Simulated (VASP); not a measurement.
Crystal: MgSi2N2.

```
CELL_PARAMETERS angstrom
4.31123 0.00000 0.00000
-2.15562 3.73364 0.00000
0.00000 0.00000 3.65087
ATOMIC_POSITIONS crystal
Mg 0.00000 0.00000 0.00000
Si 0.33333 0.66667 0.50000
Si 0.66667 0.33333 0.50000
N 0.33333 0.66667 0.00000
N 0.66667 0.33333 0.00000
```

* Program: VASP 6.6.1
* Task: relaxation of cell and atoms
* Functional: PBE
* Potentials or basis: VASP PAW PBE potentials, release 64 (Mg_sv, Si, N)
* Cutoff: 600 eV
* k mesh: 6 × 6 × 6
* Occupations: gaussian, width 0.1 eV
* Spin: no spin polarisation

At the start: pressure -0.4 GPa; volume 11.75 Å³/atom.

Where does the relaxation end?

Over 21 steps the energy falls by 40.8 meV/atom and the volume is 12.48 Å³/atom (+6.2 %); space group P6/mmm (No. 191, to 0.05 Å).

The path:
| step | energy change (eV) | largest force (eV/Å) | pressure (GPa) | volume (Å³) |
| --- | --- | --- | --- | --- |
| 1 | 0.0000 | 0.0000 | -0.37 | 58.77 |
| 2 | -0.0184 | 0.0000 | 1.05 | 58.53 |
| 3 | -0.0569 | 0.0000 | 6.49 | 57.75 |
| 4 | 0.6329 | 0.0000 | 29.07 | 55.90 |
| 5 | -0.0588 | 0.0000 | 6.94 | 57.69 |
| 6 | 0.0510 | 0.0000 | 16.09 | 56.84 |
| 7 | -0.0608 | 0.0000 | 7.55 | 57.62 |
| 8 | -0.0501 | 0.0000 | 10.96 | 57.28 |
| 9 | -0.0619 | 0.0000 | 8.25 | 57.54 |
| 10 | -0.0649 | 0.0000 | 8.42 | 57.56 |
| 11 | -0.0721 | 0.0000 | 8.98 | 57.62 |
| 12 | -0.0747 | 0.0000 | 10.30 | 57.73 |
| 13 | -0.0758 | 0.0000 | 9.82 | 57.70 |
| 14 | -0.0842 | 0.0000 | 9.49 | 57.85 |
| 15 | -0.1076 | 0.0000 | 8.53 | 58.30 |
| 16 | -0.1459 | 0.0000 | 6.69 | 59.20 |
| 17 | -0.1900 | 0.0000 | 3.38 | 61.04 |
| 18 | -0.1618 | 0.0000 | -2.16 | 64.80 |
| 19 | -0.1968 | 0.0000 | 1.47 | 62.23 |
| 20 | -0.2012 | 0.0000 | 0.87 | 62.29 |
| 21 | -0.2040 | 0.0000 | -0.18 | 62.40 |

Final structure:
```
CELL_PARAMETERS angstrom
4.58613 0.00000 0.00000
-2.29306 3.97170 0.00000
0.00000 0.00000 3.42576
ATOMIC_POSITIONS crystal
Mg 0.00000 0.00000 0.00000
Si 0.33333 0.66667 0.50000
Si 0.66667 0.33333 0.50000
N 0.33333 0.66667 0.00000
N 0.66667 0.33333 0.00000
```

Caveat: the cutoff is under 1.25 times the usual one of these potentials, so pressure, stress and relaxed cells hold a basis-set (Pulay) error.

Refining the calculation:

A setting needs another look in the VASP run above. ENCUT = 600 eV leaves little margin over the default cutoff (ENMAX) of the Mg_sv potential. An incomplete basis shows most in the stress, where it acts as a false pressure (Pulay stress), and so also in a relaxed cell. The usual choice for stresses is about 1.3 times the largest ENMAX.

The run was repeated with this line in the INCAR, all else as before:

```
ENCUT = 650
```

|  | first run | second run |
| --- | --- | --- |
| relaxed volume per atom (Å³) | 12.48 | 12.49 |
| relaxed length of the first cell vector (Å) | 4.586 | 4.588 |
| relaxed length of the third cell vector (Å) | 3.426 | 3.424 |

Here the values hardly move, which could only be known by checking.

Both runs used VASP 6.6.1, the later one in a build with local bug fixes that don't change this comparison. The second took 200 s on one core of an Intel Xeon 6975P-C, on a shared host.

Launch command:

```sh
cat potpaw_PBE.64/Mg_sv/POTCAR potpaw_PBE.64/Si/POTCAR potpaw_PBE.64/N/POTCAR > POTCAR
mpirun -np 1 vasp_std > vasp.out
```
